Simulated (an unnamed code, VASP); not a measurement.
## W2N in two plane-wave programs

Aim: how closely do two programs agree when they are given the same cell, functional and k mesh? The cell is taken from a series of runs on this material, whose earlier steps may have relaxed, scaled, displaced or heated it; both programs get it as it stands.

Main program and level: unnamed code; plane waves, with VASP 6.6.1 beside it; PBE.

### 1. Set-up

The cell holds 3 atoms: 1 N and 2 W. Cell: a = 2.780 Å, b = 2.738 Å, c = 29.624 Å, α = 90.0°, β = 90.0°, γ = 120.5°. Vacuum lies along c.

### 2. The unnamed code: zone-centre phonons, PBE

The unnamed code runs on its PAW soft_1 files.

Second derivatives magnify differences that forces hide, and they need a tight electronic threshold.

The input, input.yaml:

```yaml
crystal:
  lattice:
    - [2.7796736243, 0.0, 0.0]
    - [-1.3898368121, 2.3591226134, 0.0]
    - [0.0, 0.0, 29.6237063742]
  atoms:
    - { symbol: "N", position: [0.0, 0.0, 0.3375674831] }
    - { symbol: W, position: [0.335042004, 0.670084008, 0.3873220261] }
    - { symbol: W, position: [0.664957996, 0.329915992, 0.2878129401] }
  periodic: [true, true, false]
kpoints:
  mp_grid: { grid: [18, 18, 1] }
hamiltonian:
  xc: pbe
  pseudopotentials: { kind: paw, paw: { folder: soft_1 } }
scf:
  occupations: { method: methfessel_paxton, width: 0.2 }
output:
  eigenvalues: true
phonons:
  method: dfpt
```

Command:

```sh
$ dft run input.yaml --threads 4 --pin off --max-ram 16384MiB --backend cpu --events-out ev --progress --plain --runs-dir out
```

Numbers of over 12 decimals in the logs are rounded to 6 here.

The program printed:

```text
Warning: crystal.symmetry: narrowed to the stabiliser of the run's FFT grids — unitary ops 4 → 2. A phonons.method: dfpt run fills in the rows of the dynamical matrix that it does not solve by its symmetry operations, which is exact only for operations that map its FFT grids onto themselves: filled in by any other, the frequencies could depend on the order in which like atoms are typed, or, by more than the grids' own error, on where the crystal sits among the grids' points. Excluded: 2 operations. The run can therefore solve more perturbations, solve them on more k-points, or both, and cost more. [rest of the remark cut]
Engine: dft, aarch64-unknown-linux-gnu
Pseudopotentials: kind: paw
Pseudopotential: N, paw, valence charge 5, recommended cutoff 420 eV (normal), soft_1/N.paw
Pseudopotential: W, paw, valence charge 14, recommended cutoff 420 eV (normal), soft_1/W.paw
Functional definition: PBE
  parameter kappa = 0.804
  parameter beta = 0.066725
  exchange = pbe_x(kappa = kappa, mu = beta*pi^2/3)
  correlation = pbe_c(beta = beta)
Crystal: 3 atoms, lattice volume = 194.260 Å³
Basis set: ecut = 420 eV, 3805 PW (Γ), exchange–correlation on 40×40×400 points (8 copies of the dense FFT grid, shifted against one another)
Bands: 21, of which v1, the nominal top of the filled ones, is band 17 counted from 1 (16 counted from 0)
Symmetry: 4 space group operations
k-points: 91 of 324 (irreducible under 2 space group operations, time reversal used)
Non-local potential: N, projectors of the file, l = 0: 2, l = 1: 2, l = 2: 1
Non-local potential: W, projectors of the file, l = 0: 3, l = 1: 2, l = 2: 2, l = 3: 1
PAW form: soft (Blöchl's): semilocal exchange-correlation on the pseudo side does not see the compensation charge
PAW one-centre angular grid: N, 110 points (default); XC on 64 Gauss nodes
PAW one-centre angular grid: W, 590 points (default); XC on 64 Gauss nodes
Initial density: superposition of atomic densities (neutral atoms: chi_scale 0, normalization atom)
Initial wavefunctions: pseudopotential atomic-orbital guess
Functional: x = pbe(κ = 0.804, μ = 0.219515), c = pbe(β = 0.066725)
SCF iter   1: F=—  HF=-21154.782264 eV  |F-HF|=—  |Δ(HF+E_count)|=         —  Δρ=5.51e-2  dr2=7.87e0  ethr=3.10e-3  ⟨swp⟩=11.8  Hψ=15970  notcnv=0
preconditioner: auto → LDOS  [metal: Δε(μ)=0.026 eV  Ē_g=8.292 eV  σ=0.200 eV  W_gap=0.11  n_scr=18 (ndim 8)  ℏωp=11.0 eV  f_vac=0.737  D(μ)=2.43/eV (n_scr^D=14)  β→1.0]
SCF iter   2: F=—  HF=-21153.176423 eV  |F-HF|=—  |Δ(HF+E_count)|=    1.61e0  S|Δr|=    0.00e0  Δρ=2.35e-2  dr2=8.01e-1  ethr=3.10e-3  ⟨swp⟩=4.2  Hψ=6408  notcnv=0  defer=23
SCF iter   3: F=—  HF=-21152.944924 eV  |F-HF|=—  |Δ(HF+E_count)|=   2.31e-1  S|Δr|=    0.00e0  Δρ=4.38e-3  dr2=4.40e-2  ethr=2.43e-3  ⟨swp⟩=3.3  Hψ=5109  notcnv=0
SCF iter   4: F=—  HF=-21152.944023 eV  |F-HF|=—  |Δ(HF+E_count)|=   9.02e-4  S|Δr|=    0.00e0  Δρ=1.53e-3  dr2=8.08e-3  ethr=1.33e-4  ⟨swp⟩=3.4  Hψ=4199  notcnv=0
SCF iter   5: F=—  HF=-21152.942831 eV  |F-HF|=—  |Δ(HF+E_count)|=   1.19e-3  S|Δr|=    0.00e0  Δρ=4.72e-4  dr2=4.38e-4  ethr=2.45e-5  ⟨swp⟩=3.8  Hψ=4423  notcnv=0
SCF iter   6: F=—  HF=-21152.942960 eV  |F-HF|=—  |Δ(HF+E_count)|=   1.29e-4  S|Δr|=    0.00e0  Δρ=1.33e-4  dr2=7.68e-5  ethr=1.33e-6  ⟨swp⟩=3.8  Hψ=4555  notcnv=0
SCF iter   7: F=—  HF=-21152.942983 eV  |F-HF|=—  |Δ(HF+E_count)|=   2.32e-5  S|Δr|=    0.00e0  Δρ=3.82e-5  dr2=5.94e-6  ethr=2.33e-7  ⟨swp⟩=3.7  Hψ=3763  notcnv=0
SCF iter   8: F=—  HF=-21152.942980 eV  |F-HF|=—  |Δ(HF+E_count)|=   2.91e-6  S|Δr|=    0.00e0  Δρ=9.55e-6  dr2=2.27e-7  ethr=1.80e-8  ⟨swp⟩=3.8  Hψ=4549  notcnv=0
SCF iter   9: F=—  HF=-21152.942960 eV  |F-HF|=—  |Δ(HF+E_count)|=   2.00e-5  S|Δr|=    0.00e0  Δρ=1.89e-6  dr2=1.30e-8  ethr=6.86e-10  ⟨swp⟩=3.9  Hψ=4461  notcnv=0
SCF iter  10: F=—  HF=-21152.942960 eV  |F-HF|=—  |Δ(HF+E_count)|=   2.15e-8  S|Δr|=    0.00e0  Δρ=4.90e-7  dr2=3.50e-10  ethr=3.94e-11  ⟨swp⟩=4.4  Hψ=4729  notcnv=0
SCF iter  11: F=—  HF=-21152.942960 eV  |F-HF|=—  |Δ(HF+E_count)|=   5.36e-9  S|Δr|=    0.00e0  Δρ=1.15e-7  dr2=1.57e-11  ethr=1.06e-12  ⟨swp⟩=4.3  Hψ=5227  notcnv=0
SCF iter  12: F=-21152.942960 eV  HF=-21152.942960 eV  |F-HF|=2.91e-11  |Δ(HF+E_count)|=  2.95e-10  S|Δr|=    0.00e0  Δρ=1.85e-8  dr2=3.95e-13  ethr=1.00e-12  ⟨swp⟩=15.9  Hψ=16324  notcnv=0
SCF 1 converged in 12 iterations: F = -21152.942960 eV  dr2 = 3.95e-13
  greatest PAW one-centre occupation: 0.999 electrons in one spin orbital (limit 2), on the W atom at site 2 (counted from 0), in its partial waves of l = 0
DFPT response loops at Γ: preconditioner auto → none (partly filled bands, converged f_vac=0.740); β = 0.50; Broyden in place of MSR1
SCF converged after 12 iterations
Stability not checked: this state was not tested for a lower state beside it, because cold or Methfessel-Paxton smearing, or corrected tetrahedra, fill the levels in a way that the test cannot read (fill_not_monotonic; see scf.lower_state_search)
Free energy (F): -21152.942960 eV
Harris-Foulkes:  -21152.942960 eV  (|F-HF|=2.91e-11)
Internal energy: -21152.944818 eV  (E = F + TS)
E sigma→0 (E₀):  -21152.943425 eV
Entropy (-TS):   0.001857 eV (0.619 meV/atom)
Fermi energy:    -5.333101 eV
--- Per-component energies (eV) ---
  E_band       = -1032.100461
  E_kinetic    = 971.527204
  E_local      = -87713.019164  (includes V_loc(G=0)·N_el)
  E_nonlocal   = -15.055991
  E_hartree    = 43302.027793
  E_xc         = -592.459297
  E_vxc        = -534.915452  (∫ρ·V_xc dr)
  E_paw        = -17283.555128  (= ΣΔE_a)
  E_vpaw       = -344.693779  (= ΣTr[D̂ρ^β])
  E_aug_tail   = 0.001134  (compensation charges beyond the density's cutoff)
  E_ewald      = 40177.588631
  E_smearing   = 0.001857  (= −TS)
  E_closure    = 0.000000  (closes the sum)
  Σ components = -21152.942960   (vs F -21152.942960, Δ=0.00e0)
--- Band table (eV; the first three rows and the last of 91) ---
  k-point 0: bands = [... 13 lower, -6.7148, -6.6953, -6.5570, -6.5553, -6.0665, -4.8278, -4.4371, -3.5003]
  k-point 1: bands = [... 13 lower, -7.0203, -6.6219, -6.5702, -6.4257, -5.9636, -4.8443, -4.5934, -3.4414]
  k-point 2: bands = [... 13 lower, -7.5686, -6.7152, -6.4347, -6.0412, -5.8696, -4.8622, -4.8151, -3.3384]
  k-point 90: bands = [... 13 lower, -7.2930, -7.1011, -6.6992, -5.2241, -4.0974, -3.6002, -2.2729, -1.9364]
--- Phonons (Γ-DFPT): 9 representative perturbations + reference, on 91 of 324 k-points (Σ response iterations 48) ---
  ASR residual: 3.862e-5 → 0.000e0 eV/Å²; symmetrization residual: 4.374e-6 eV/Å²
  The last average, over the group as it would stand without the narrowing to the FFT grids, took up to 1.181e-6 eV/Å² of the zone centre's force constants
  ASR residual per site (eV/Å²): 3.70e-5 3.86e-5 3.63e-5
  Γ frequencies (cm⁻¹): 0.00 0.00 0.00 85.56 90.26 155.46 317.03 328.27 562.52
  non-analytic LO–TO correction: not included (Born effective charges unavailable; polar crystals: no LO–TO splitting at Γ)
```

Elapsed: 2.3 min, on 4 threads of Arm Neoverse V1, shared host; peak memory 1.3 GiB.

The column dr2 measures how far the density is from self-consistency, as an energy; F and HF (Harris–Foulkes) agree once it is small.

(Part 1 of 3 ends here.)

[Lines on the potential files, build, host, timing and source positions are cut from VASP's logs without a mark.]

[Logs are printed without paths, hosts, clocks, repeated set-up lines and the standing remarks that a program may print on its own settings, such as how far it seeks lower states.]

[Hosts, paths, dates, database ids (printed as entryN), source tags and the programs' standing remarks are cut or masked in the printed files.]

[VASP runs that did not converge can be left out without a line of their own.]
